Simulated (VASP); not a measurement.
Set up this calculation in VASP 6.6.1, as the native input.

| Property | Result |
| --- | --- |
| Task | relaxation of cell and atoms |
| Functional | PBE |
| Potentials or basis | VASP PAW PBE potentials, release 64 (Se) |
| Cutoff | 600 eV |
| k mesh | 6 × 6 × 2 |
| Occupations | gaussian, width 0.1 eV |
| Spin | no spin polarisation |
| Dipole correction | no |
| Further INCAR settings | ALGO = Normal; EDIFF = 1e-06; IBRION = 2; EDIFFG = -0.04; NSW = 90; ISIF = 3 |

The structure of Se lies in POSCAR:

```
Se
1.0
    3.6415298047      0.0000000000      0.0000000000
   -1.8207649024      3.1536573195      0.0000000000
    0.0000000000      0.0000000000     10.0105260254
Se
4
Direct
    0.0000000000      0.0000000000      0.0000000000
    0.0000000000      0.0000000000      0.5000000000
    0.3333333333      0.6666666667      0.0050000000
    0.6666666667      0.3333333333      0.5050000000
```

These files were run (other wordings do the same):

INCAR

```
ALGO     = Normal         # electronic algorithm
EDIFF    = 1E-6           # SCF threshold, eV
EDIFFG   = -0.04          # ionic threshold
ENCUT    = 600            # plane-wave cutoff, eV
GGA      = PE             # functional
IBRION   = 2              # ionic algorithm
ISIF     = 3              # what is computed and relaxed
ISMEAR   = 0              # smearing method
LASPH    = T              # aspherical terms in the spheres
LCHARG   = F              # write CHGCAR
LREAL    = F              # projectors in reciprocal space
LWAVE    = F              # write WAVECAR
NELM     = 100            # most SCF steps
NSW      = 90             # ionic steps
PREC     = Accurate       # precision mode
SIGMA    = 0.1            # smearing width, eV
```

KPOINTS

```
k-points
0
Gamma
  6 6 2
```

Potentials or basis: VASP PAW PBE potentials, release 64 (Se).

Run with:

```bash
$ cat potpaw_PBE.64/Se/POTCAR > POTCAR
$ mpirun -np 1 vasp_std > vasp.out
```

It gave:

```json
{
  "Relaxed volume": "39.59 Å³/atom",
  "Relaxed cell": "a = 4.304 Å, b = 4.304 Å, c = 9.873 Å, α = 90.00°, β = 90.00°, γ = 120.00°",
  "Space group after relaxing (to 0.1 Å)": "P6_3mc (No. 186)",
  "Energy gained by relaxing": "2318.8 meV/atom",
  "Ionic steps": "22",
  "Pressure after relaxing": "0.0 GPa",
  "Largest force after relaxing": "0.010 eV/Å"
}
```

Caveat: the volume moved by over 15 % at a fixed basis, so the end points are rough; the highest band isn't always empty, so the run may have too few bands; this functional lacks dispersion, which binds layers or chains, so the pressure and a relaxed spacing across them are unreliable.

Wall time 12 min on 1 thread of AMD EPYC 7R13 (shared host), peak memory 0.23 GiB.

Refining the calculation:

The output of the VASP run above holds a warning:

```
Your highest band is occupied at some k-points! Unless you are
performing a calculation for an insulator or semiconductor, without
unoccupied bands, you have included TOO FEW BANDS!! Please increase
the parameter NBANDS in file INCAR to ensure that the highest band
is unoccupied at all k-points. It is always recommended to include
a few unoccupied bands to accelerate the convergence of
molecular-dynamics runs (even for insulators or semiconductors),
since the presence of unoccupied bands improves wavefunction
prediction and helps to suppress 'band-crossings'.
```

With 16 bands the highest one wasn't always empty. A run without an empty band can't tell whether further states should be occupied, and if they should, its results are off.

So the calculation was run again with this line in the INCAR, and nothing else changed:

```
NBANDS = 23
```

The warning no longer appears.

|  | first run | second run |
| --- | --- | --- |
| relaxed volume per atom (Å³) | 39.59 | 39.59 |
| relaxed length of the first cell vector (Å) | 4.304 | 4.304 |
| relaxed length of the third cell vector (Å) | 9.873 | 9.873 |

Here the values hardly move, which could only be known by checking.

Both runs used VASP 6.6.1, the later one in a build with local bug fixes. The second took 8.3 min on one core of an Intel Xeon Platinum 8375C, on a shared host.
